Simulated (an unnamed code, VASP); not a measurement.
# Cross-check of SnSeS between VASP and the unnamed code, part 2 of 2

One calculation is typed for both programs; each brings its own data sets. How far apart do they land? Of the first pair: The structure shown is the start of the unnamed-code relaxation below; VASP solves that cell, so the two are compared at the walk's first step.

VASP 6.6.1 and the unnamed code.

So far: The starting structure; the unnamed code: relaxation, PBE; VASP: single point, PBE, start cell, pair 1.

### Step 3. VASP: single point, PBE, start cell, pair 1 (continued)

Level of this step: PBE; plane waves and PAW (Sn_d, Se, S) (VASP).

Numbers of over 12 decimals in the logs are rounded to 6 here.

Parts of OUTCAR (step 3):

```text
ion  position               nearest neighbor table
   1  0.000  0.000  0.321-   3 2.58   3 2.58   2 2.58   2 2.58   3 2.58   2 2.58
   2  0.333  0.667  0.271-   1 2.58   1 2.58   1 2.58
   3  0.667  0.333  0.370-   1 2.58   1 2.58   1 2.58

  LATTYP: Found a hexagonal cell.
 ALAT       =     3.6752520000
 C/A-ratio  =     8.0793823117

 Subroutine GETGRP returns: Found  6 space group operations
 (whereof  6 operations were pure point group operations)

The static configuration has the point symmetry C_3v.

 Found     10 irreducible k-points:

   k-points           NKPTS =     10   k-points in BZ     NKDIM =     10   number of bands    NBANDS=     19

   dimension x,y,z NGX =    24 NGY =   24 NGZ =  196
   dimension x,y,z NGXF=    48 NGYF=   48 NGZF=  392

   ENCUT  =  400.0 eV  29.40 Ry    5.42 a.u.   5.99  5.99 48.42*2*pi/ulx,y,z

   NELECT =      26.0000    total number of electrons

 k-points in reciprocal lattice and weights: Automatic mesh
   0.00000000  0.00000000  0.00000000       0.016
   0.12500000  0.00000000  0.00000000       0.094
   0.25000000  0.00000000  0.00000000       0.094
   0.37500000  0.00000000  0.00000000       0.094
   0.50000000  0.00000000  0.00000000       0.047
   0.12500000  0.12500000  0.00000000       0.094
   0.25000000  0.12500000  0.00000000       0.188
   0.37500000  0.12500000  0.00000000       0.188
   0.25000000  0.25000000  0.00000000       0.094
   0.37500000  0.25000000  0.00000000       0.094

 dipolmoment           0.000000      0.000000      0.043020 electrons x Angstroem

 average (electrostatic) potential at core
       1-110.7132       2 -61.4846       3 -94.4902

 E-fermi :  -3.4577

 k-point     1 :       0.0000    0.0000    0.0000
  band No.  band energies     occupation
    ...
      9      -5.1412      2.00000
     10      -4.7277      2.00000
     11      -4.7277      2.00000
     12      -4.2514      2.00000
     13      -4.2514      2.00000
     14      -1.7821      0.00000
     15      -0.6124      0.00000
     16       1.0125      0.00000
     17       1.0125      0.00000
     18       1.5057      0.00000
    ...

 k-point     2 :       0.1250    0.0000    0.0000
  band No.  band energies     occupation
    ...
      9      -5.9553      2.00000
     10      -5.2111      2.00000
     11      -5.0551      2.00000
     12      -4.9778      2.00000
     13      -4.1515      2.00000
     14      -1.2125      0.00000
     15       0.1109      0.00000
     16       0.9673      0.00000
     17       1.4358      0.00000
     18       1.8123      0.00000
    ...

 k-point     3 :       0.2500    0.0000    0.0000
  band No.  band energies     occupation
    ...
      9      -7.5199      2.00000
     10      -6.0634      2.00000
     11      -5.9343      2.00000
     12      -4.8662      2.00000
     13      -4.2339      2.00000
     14      -1.6830      0.00000
     15       0.5779      0.00000
     16       1.7488      0.00000
     17       2.1684      0.00000
     18       2.4873      0.00000
    ...

  Total        3.6994435      3.6994444      3.4663371     -0.0000000      0.0000000     -0.0000000
  in kB       17.0638398     17.0638441     15.9886270     -0.0000000      0.0000000     -0.0000000
  external PRESSURE =      16.7054369 kB  Pullay stress =       0.0000000 kB

  energy-cutoff  :      400.00
  volume of cell :      347.35
      direct lattice vectors                 reciprocal lattice vectors
     3.675252000  0.000000000  0.000000000     0.272090186  0.157091322  0.000000000
    -1.837626000  3.182862000  0.000000000     0.000000000  0.314182644  0.000000000
     0.000000000  0.000000000 29.693766000     0.000000000  0.000000000  0.033677102

 POSITION                                       TOTAL-FORCE (eV/Angst)
 -----------------------------------------------------------------------------------
      0.00000      0.00000      9.52786        -0.000000      0.000000      1.665428
     -0.00000      2.12191      8.05442        -0.000000      0.000000     -2.018059
      1.83763      1.06095     11.00131         0.000000     -0.000000      0.352631
 -----------------------------------------------------------------------------------
    total drift:                               -0.000000      0.000001     -0.000490

  FREE ENERGIE OF THE ION-ELECTRON SYSTEM (eV)
  ---------------------------------------------------
  free  energy   TOTEN  =       -12.2602248688 eV

  energy  without entropy=      -12.2602245463  energy(sigma->0) =      -12.26022471

 vacuum level on the upper side and lower side of the slab         2.551         1.886

 total charge
# of ion       s       p       d       tot
------------------------------------------
    1        1.028   1.110  10.159  12.296
    2        1.479   2.404   0.036   3.919
    3        1.364   2.338   0.000   3.702
--------------------------------------------------
tot          3.871   5.851  10.195  19.917

[... 3 further parts left out ...]
```

The gap is read on the k-mesh alone, so it is an upper bound where the band edges lie off the mesh.

### Step 4. Comparison

Known differences besides the potentials themselves: the unnamed code cuts the interaction across the vacuum, VASP repeats the sheet with a dipole correction (LDIPOL); the data sets hold 36 valence electrons in the unnamed code (on its default PAW (the set named soft_2) files) and 26 in VASP; the cutoff is 420 eV in the unnamed code and 400 eV in VASP. Total energies have different zeros and are not compared.

Forces (eV/Å; atoms numbered as in POSCAR):

| atom | unnamed code x, y, z | VASP x, y, z |
| --- | --- | --- |
| Sn1 | 0.000, 0.000, 1.638 | 0.000, 0.000, 1.665 |
| Se2 | 0.000, 0.000, -1.994 | 0.000, 0.000, -2.018 |
| S3 | 0.000, 0.000, 0.356 | 0.000, 0.000, 0.353 |

The forces differ by 12 meV/Å r.m.s., which is 1.4 % of the r.m.s. force of 0.880 eV/Å (both taken over all components). Where the cell holds vacuum, a pressure given here is an average over it and none of the material.

### Step 5. The unnamed code: relaxation, PBE

This run makes the geometry at which the two programs are then compared.

The structure compared here is the end of the unnamed-code relaxation.

This is the run of step 2 again, met here at its other cell.

### Step 6. VASP: single point, PBE, relaxed cell, pair 2

The same cell, functional, mesh and smearing now go to VASP, with its own data sets.

File INCAR:

```
SYSTEM = SnSeS
PREC = Accurate
ENCUT = 400
EDIFF = 1E-06
NELM = 120
ISMEAR = -1
SIGMA = 0.05
LREAL = .FALSE.
ALGO = Normal
GGA = PE
NBANDS = 19
LORBIT = 11
LWAVE = .FALSE.
LCHARG = .FALSE.
ISIF = 2
LDIPOL = .TRUE.
IDIPOL = 3
DIPOL = 0.5 0.5 0.321
LVHAR = .TRUE.
LASPH = .TRUE.
GGA_COMPAT = .FALSE.
EFERMI = MIDGAP
NELMDL = -8
KPAR = 2
```

File POSCAR:

```
SnSeS
1.0
    3.7873471957      0.0000000000      0.0000000000
   -1.8936735978      3.2799388844      0.0000000000
    0.0000000000      0.0000000000     29.6937659311
Sn Se S
1 1 1
Direct
    0.0000000000      0.0000000000      0.3226400217
    0.3333333333      0.6666666667      0.2682488889
    0.6666666667      0.3333333333      0.3717236480
```

File KPOINTS:

```
Automatic mesh
0
Gamma
8 8 1
0 0 0
```

PAW data sets: Sn_d, Se and S (PBE family, release 64).

The run is started by

```bash
$ mpirun -np 2 vasp_std
```

What it wrote:

```text
[... set-up lines as in an earlier step ...]
 entering main loop
       N       E                     dE             d eps       ncg     rms          rms(c)
DAV:   1     0.169845489798E+03    0.16985E+03   -0.95562E+03   460   0.847E+02
DAV:   2     0.820683025567E+01   -0.16164E+03   -0.15768E+03   496   0.211E+02
DAV:   3    -0.123896487312E+02   -0.20596E+02   -0.20541E+02   489   0.873E+01
DAV:   4    -0.128951539668E+02   -0.50551E+00   -0.50505E+00   535   0.170E+01
[...]
DAV:  23    -0.124955765452E+02   -0.30231E-05   -0.56469E-08   394   0.103E-03    0.242E-04
DAV:  24    -0.124955775655E+02   -0.10204E-05   -0.16077E-08   426   0.457E-04    0.431E-04
DAV:  25    -0.124955782965E+02   -0.73099E-06   -0.69874E-09   377   0.287E-04
   1 F= -.12495578E+02 E0= -.12495574E+02  d E =-.934284E-05
```

Hardware: 2 MPI ranks of Intel Xeon Platinum 8488C (Sapphire Rapids), shared host.

Parts of OUTCAR (step 6):

```text
  Total       -0.0527655     -0.0527655     -0.0296396     -0.0000000      0.0000000      0.0000000
  in kB       -0.2291893     -0.2291893     -0.1287411     -0.0000000      0.0000000      0.0000000
  external PRESSURE =      -0.1957066 kB  Pullay stress =       0.0000000 kB

 POSITION                                       TOTAL-FORCE (eV/Angst)
 -----------------------------------------------------------------------------------
      0.00000      0.00000      9.58040         0.000000      0.000000      0.007807
     -0.00000      2.18663      7.96532        -0.000000     -0.000000     -0.003659
      1.89367      1.09331     11.03787         0.000000      0.000000     -0.004148
 -----------------------------------------------------------------------------------
    total drift:                                0.000000     -0.000000      0.000216

  FREE ENERGIE OF THE ION-ELECTRON SYSTEM (eV)
  ---------------------------------------------------
  free  energy   TOTEN  =       -12.4955782965 eV

  energy  without entropy=      -12.4955689537  energy(sigma->0) =      -12.49557363

[... 1 part as in an earlier step ...]

[... 2 further parts left out ...]
[key lines of the parts left out:]
E-fermi :  -3.6433
```

### Step 7. Side by side

What differs besides the data sets and the points named for the pairs above, as far as they apply: the data sets hold 36 valence electrons in the unnamed code (on its default PAW (the set named soft_2) files) and 26 in VASP. Total energies have different zeros and are not compared.

Both answers:

| quantity | unnamed code | VASP | difference |
| --- | --- | --- | --- |
| gap on the k mesh (eV) | 0.968 | 0.963 | +0.004 |

The largest component of a force difference here is 11 meV/Å. A gap on the mesh is an upper bound, since the band edges may lie between its points. Where the cell holds vacuum, a pressure given here is an average over it and none of the material.

### Step 8. Results

- r.m.s. force difference (single point, PBE, start cell, pair 1): 1.4 % of the r.m.s. force
- difference in gap on the k mesh (single point, PBE, relaxed cell, pair 2): 0.0044 eV

In words: The r.m.s. force difference is 1.4 % of the r.m.s. force (single point, PBE, start cell, pair 1), within the 3 % picked in this series as the mark of a large difference. The data sets hold unlike numbers of valence electrons (36 in the unnamed code and 26 in VASP), so part of the differences may come from the potentials. 1 further pair of this series is not shown here. Such differences can come from data sets, numerical settings and the points named under the comparisons, not from the functional's error against experiment.

[Lines on the potential files, build, host, timing and source positions are cut from VASP's logs without a mark.]

[Logs are printed without paths, hosts, clocks, repeated set-up lines and the standing remarks that a program may print on its own settings, such as how far it seeks lower states.]

[Hosts, paths, dates, database ids (printed as entryN), source tags and the programs' standing remarks are cut or masked in the printed files.]

[VASP runs that did not converge can be left out without a line of their own.]
